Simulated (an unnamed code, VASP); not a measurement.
# TePtS in two plane-wave programs, part 3 of 3

Wanted: the spread between two codes on one cell, functional and k mesh. The cell is taken from a series of runs on this material, whose earlier steps may have relaxed, scaled, displaced or heated it; both programs get it as it stands.

VASP 6.6.1 and the unnamed code.

So far: VASP: zone-centre phonons, PBE, pair 1; the unnamed code: zone-centre phonons, PBE, pair 1; Side by side; VASP: zone-centre phonons, PBE, pair 2; the unnamed code: zone-centre phonons, PBE, pair 2; Differences.

### Step 8. VASP: zone-centre phonons, PBE, pair 3

Level of this step: PBE; plane waves and PAW (Pt, S, Te) (VASP).

Second derivatives magnify differences that forces hide, and they need a tight electronic threshold.

Contents of INCAR:

```
SYSTEM = TePtS
PREC = Accurate
ENCUT = 500
EDIFF = 1E-08
NELM = 120
ISMEAR = 0
SIGMA = 0.01
LREAL = .FALSE.
ALGO = Normal
GGA = PE
NBANDS = 17
LASPH = .TRUE.
LORBIT = 11
LWAVE = .FALSE.
LCHARG = .FALSE.
ISIF = 2
LDIPOL = .TRUE.
IDIPOL = 3
DIPOL = 0.5 0.5 0.332
LVHAR = .TRUE.
IBRION = 8
GGA_COMPAT = .FALSE.
EFERMI = MIDGAP
NELMDL = -8
KPAR = 2
```

Contents of POSCAR:

```
TePtS
1.0
    3.8869122637      0.0000000000      0.0000000000
   -1.9434561319      3.3001615320      0.0000000000
    0.0000000000      0.0000000000     30.0000000000
Pt S Te
1 1 1
Direct
    0.0005712524      0.0011425048      0.3348585429
    0.3348561186      0.6697122373      0.3739042765
    0.6645726288      0.3291452577      0.2879038473
```

Contents of KPOINTS:

```
Automatic mesh
0
Gamma
9 9 1
0 0 0
```

The projector-augmented-wave data sets are Pt, S and Te (PBE family, release 64).

On the command line:

```bash
$ mpirun -np 2 vasp_std
```

Numbers of over 12 decimals in the logs are rounded to 6 here.

The log of the run:

```text
[... set-up lines as in an earlier step ...]
 entering main loop
       N       E                     dE             d eps       ncg     rms          rms(c)
DAV:   1     0.167114593772E+03    0.16711E+03   -0.63375E+03   850   0.857E+02
DAV:   2     0.518363298596E+01   -0.16193E+03   -0.15400E+03  1461   0.153E+02
DAV:   3    -0.148692476350E+02   -0.20053E+02   -0.19853E+02  1085   0.678E+01
DAV:   4    -0.152314707051E+02   -0.36222E+00   -0.36155E+00  1106   0.113E+01
[...]
DAV:  29    -0.141884534452E+02   -0.36011E-07    0.65857E-11   830   0.489E-05    0.323E-05
DAV:  30    -0.141884534619E+02   -0.16673E-07    0.17995E-10   831   0.328E-05    0.103E-05
DAV:  31    -0.141884534694E+02   -0.75131E-08    0.25526E-10   803   0.192E-05
   1 F= -.14188453E+02 E0= -.14188453E+02  d E =0.000000E+00
 Linear response reoptimize wavefunctions to high precision
DAV:   1    -0.141884534732E+02   -0.37412E-08    0.28452E-10   826   0.116E-05
DAV:   2    -0.141884534732E+02    0.36380E-11    0.30193E-10   938   0.297E-06
 Linear response DOF=           9
 Linear response progress:
[...]
RMM:   9    -0.402529855163E-01    0.11937E-06   -0.66944E-09  1537   0.245E-04    0.119E-04
RMM:  10    -0.402529447875E-01    0.40729E-07    0.25853E-09  1550   0.807E-05    0.641E-05
RMM:  11    -0.402529382175E-01    0.65700E-08   -0.86480E-09  1525   0.683E-05    0.872E-06
 first order change of Fermi-energy  -0.92029E-01
 force on displaced ion       3 direction 2 :   0.000  -8.368  -0.086
 Linear response progress:
  Degree of freedom:   9/  9
       N       E                     dE             d eps       ncg     rms          rms(c)
RMM:   1    -0.779421714329E-01   -0.77942E-01    0.23835E-02  2326   0.116E+00
RMM:   2    -0.739456779356E-01    0.39965E-02   -0.28392E-03  1513   0.318E-01    0.230E-01
RMM:   3    -0.720446468494E-01    0.19010E-02   -0.12964E-02  1588   0.416E-01    0.222E-01
RMM:   4    -0.700716706652E-01    0.19730E-02   -0.15155E-03  1496   0.173E-01    0.865E-02
[...]
RMM:  18    -0.703182114941E-01    0.53831E-06    0.57933E-08  1623   0.648E-05    0.644E-06
RMM:  19    -0.703179482739E-01    0.26322E-06    0.11035E-08  1607   0.396E-05    0.391E-06
RMM:  20    -0.703179417312E-01    0.65427E-08    0.32619E-08  1557   0.189E-05    0.269E-06
 first order change of Fermi-energy   0.15140E+00
 force on displaced ion       3 direction 3 :   0.000  -0.091  -9.664
 Linear response finished
```

From OUTCAR (step 8):

```text
  Total       -1.1429838     -0.3938857     -0.0934557      0.0000000     -0.0020115      0.0000000
  in kB       -4.7587123     -1.6399084     -0.3890945      0.0000000     -0.0083749      0.0000000
  external PRESSURE =      -2.2625717 kB  Pullay stress =       0.0000000 kB

 POSITION                                       TOTAL-FORCE (eV/Angst)
 -----------------------------------------------------------------------------------
     -0.00000      0.00377     10.04576        -0.000000      0.000269     -0.001040
     -0.00000      2.21016     11.21713         0.000000     -0.000921     -0.028416
      1.94346      1.08623      8.63712        -0.000000      0.000652      0.029455
 -----------------------------------------------------------------------------------
    total drift:                                0.000000     -0.000392     -0.000141

[... 1 part as in an earlier step ...]

[... 1 further part left out ...]
```

### Step 9. The unnamed code: zone-centre phonons, PBE, pair 3

The same cell, functional and mesh now go to the unnamed code, which takes its cutoff from its data sets.

The cell is taken from a series of runs on this material, whose earlier steps may have relaxed, scaled, displaced or heated it; both programs get it as it stands.

Contents of input.yaml:

```yaml
crystal:
  lattice:
    - [3.8869122637, 0.0, 0.0]
    - [-1.9434561319, 3.300161532, 0.0]
    - [0.0, 0.0, 30.0]
  atoms:
    - { symbol: Pt, position: [0.0005712524, 0.0011425048, 0.3348585429] }
    - { symbol: S, position: [0.3348561187, 0.6697122373, 0.3739042765] }
    - { symbol: Te, position: [0.6645726289, 0.3291452577, 0.2879038473] }
  periodic: [true, true, false]
kpoints:
  mp_grid: { grid: [9, 9, 1] }
hamiltonian:
  xc: pbe
  pseudopotentials: { kind: paw, paw: { folder: soft_1 } }
scf:
  occupations: { method: fixed }
output:
  eigenvalues: true
phonons:
  method: dfpt
```

On the command line:

```bash
$ dft run input.yaml --threads 4 --pin off --max-ram 16384MiB --backend cpu --events-out ev --progress --plain --runs-dir out
```

The log of the run:

```text
[...]
Crystal: 3 atoms, lattice volume = 384.823 Å³
Basis set: ecut = 420 eV, 7573 PW (Γ), exchange–correlation on 54×54×432 points (8 copies of the dense FFT grid, shifted against one another)
Bands: 24, of which v1, the nominal top of the filled ones, is band 20 counted from 1 (19 counted from 0)
Symmetry: 2 space group operations
k-points: 25 of 81 (time reversal used)
[...]
k-point 2: bands = [... 16 lower, -7.7710, -6.3356, -6.0931, -5.5563, -4.4249, -3.2368, -0.7122, -0.4627]
  k-point 24: bands = [... 16 lower, -8.0877, -7.2199, -7.0541, -5.9308, -4.3421, -3.7013, -0.2497, 0.5141]
[...]
ASR residual: 6.322e-5 → 0.000e0 eV/Å²; symmetrization residual: 2.052e-5 eV/Å²
  ASR residual per site (eV/Å²): 6.32e-5 2.67e-5 2.89e-5
  Γ frequencies (cm⁻¹): 0.00 0.00 0.00 165.86 166.87 177.51 228.57 238.20 280.88
[...]
[key lines of the parts left out:]
SCF converged after 18 iterations
Free energy (F): -20407.640335 eV
Fermi energy:    -5.504107 eV
```

It took 84 s on 4 threads of Arm Neoverse V1, shared host; peak memory 1.3 GiB.

### Step 10. Side by side

What differs besides the data sets and the points named for the pairs above, as far as they apply: the data sets hold 40 valence electrons in the unnamed code (on its PAW soft_1 files) and 22 in VASP. Total energies have different zeros and are not compared.

The two programs side by side:

| quantity | unnamed code | VASP | difference |
| --- | --- | --- | --- |
| optical mode 1 (cm⁻¹) | 165.9 | 165.4 | +0.29 % |
| optical mode 2 (cm⁻¹) | 166.9 | 166.4 | +0.29 % |
| optical mode 3 (cm⁻¹) | 177.5 | 177.0 | +0.30 % |
| optical mode 4 (cm⁻¹) | 228.6 | 227.5 | +0.45 % |
| optical mode 5 (cm⁻¹) | 238.2 | 237.2 | +0.42 % |
| optical mode 6 (cm⁻¹) | 280.9 | 282.0 | -0.39 % |

Modes are paired by rising frequency, not by their patterns, so a pair may set unlike modes beside each other; they are those without the splitting of longitudinal modes. Where the cell holds vacuum, a pressure given here is an average over it and none of the material.

### Step 11. Results

| Quantity | Value |
| --- | --- |
| r.m.s. difference of the optical zone-centre modes, each program's sorted by frequency (zone-centre phonons, PBE, pair 1) | 0.80 cm⁻¹ |
| r.m.s. difference of the optical zone-centre modes, each program's sorted by frequency (zone-centre phonons, PBE, pair 2) | 0.79 cm⁻¹ |
| r.m.s. difference of the optical zone-centre modes, each program's sorted by frequency (zone-centre phonons, PBE, pair 3) | 0.82 cm⁻¹ |

**Reading.** The r.m.s. difference of the optical zone-centre modes, each program's sorted by frequency is 0.80 cm⁻¹ (zone-centre phonons, PBE, pair 1). The data sets hold unlike numbers of valence electrons (40 in the unnamed code and 22 in VASP), so part of the differences may come from the potentials. Such differences can come from data sets, numerical settings and the points named under the comparisons, not from the functional's error against experiment.

### A check: the dipole correction in a response run

Steps 2 and 5, named below, aren't in this part.

The input of VASP's phonon run in step 2 combines linear response (IBRION = 8) with the dipole correction (LDIPOL). VASP doesn't warn of that, but in this version the combination can spoil the modes that move atoms along the normal.

The rerun leaves the dipole correction out. Changes to INCAR:

```diff
-LDIPOL = .TRUE.
-IDIPOL = 3
-DIPOL = 0.5 0.5 0.332
-LVHAR = .TRUE.
-KPAR = 2
+KPAR = 8
```

KPAR shares the k points among the ranks. The runs of the test:

| run | LDIPOL |
| --- | --- |
| first run | on |
| rerun | off |
| finite displacements | on |

The modes in cm⁻¹, with imaginary ones negative and each column sorted, so that a row need not be the same vibration throughout:

| no. | first run | rerun | finite displacements |
| --- | --- | --- | --- |
| 1 | -4.0 | -0.1 | -0.1 |
| 2 | -0.1 | 0.0 | -0.1 |
| 3 | 0.0 | 0.0 | 0.0 |
| 4 | 166.2 | 166.2 | 166.2 |
| 5 | 166.7 | 166.7 | 166.7 |
| 6 | 177.2 | 177.9 | 177.7 |
| 7 | 233.9 | 233.9 | 233.9 |
| 8 | 238.5 | 238.5 | 238.5 |
| 9 | 284.2 | 282.8 | 282.9 |

Finite displacements (IBRION = 6) are an independent check, and do work with the dipole correction. Row by row, the rerun and that check differ by at most 0.2 cm⁻¹. The first run was on 2 MPI ranks of Intel Xeon Platinum 8259CL at 2.50GHz (Skylake/Cascade Lake), shared host. The new runs used another build of VASP 6.6.1, on 8 MPI ranks of AMD EPYC (Zen 3) in a virtual machine, shared host.

Other runs of this study shared this setting, and were rerun too (modes are numbered from the lowest):

| run | quantity | first | rerun |
| --- | --- | --- | --- |
| PBE phonon run, first cell vector 3.849 Å (step 5) | mode 1 (cm⁻¹) | -3.8 | -0.1 |
|  | mode 9 (cm⁻¹) | 282.0 | 280.6 |
| PBE phonon run, first cell vector 3.887 Å (step 8) | mode 1 (cm⁻¹) | -3.8 | -0.1 |
|  | mode 9 (cm⁻¹) | 282.0 | 280.6 |

Row by row, the first run and the rerun differ by at most 3.9 cm⁻¹. The other numbers above are still those of the first settings.

[Lines on the potential files, build, host, timing and source positions are cut from VASP's logs without a mark.]

[Logs are printed without paths, hosts, clocks, repeated set-up lines and the standing remarks that a program may print on its own settings, such as how far it seeks lower states.]

[Hosts, paths, dates, database ids (printed as entryN), source tags and the programs' standing remarks are cut or masked in the printed files.]

[VASP runs that did not converge can be left out without a line of their own.]
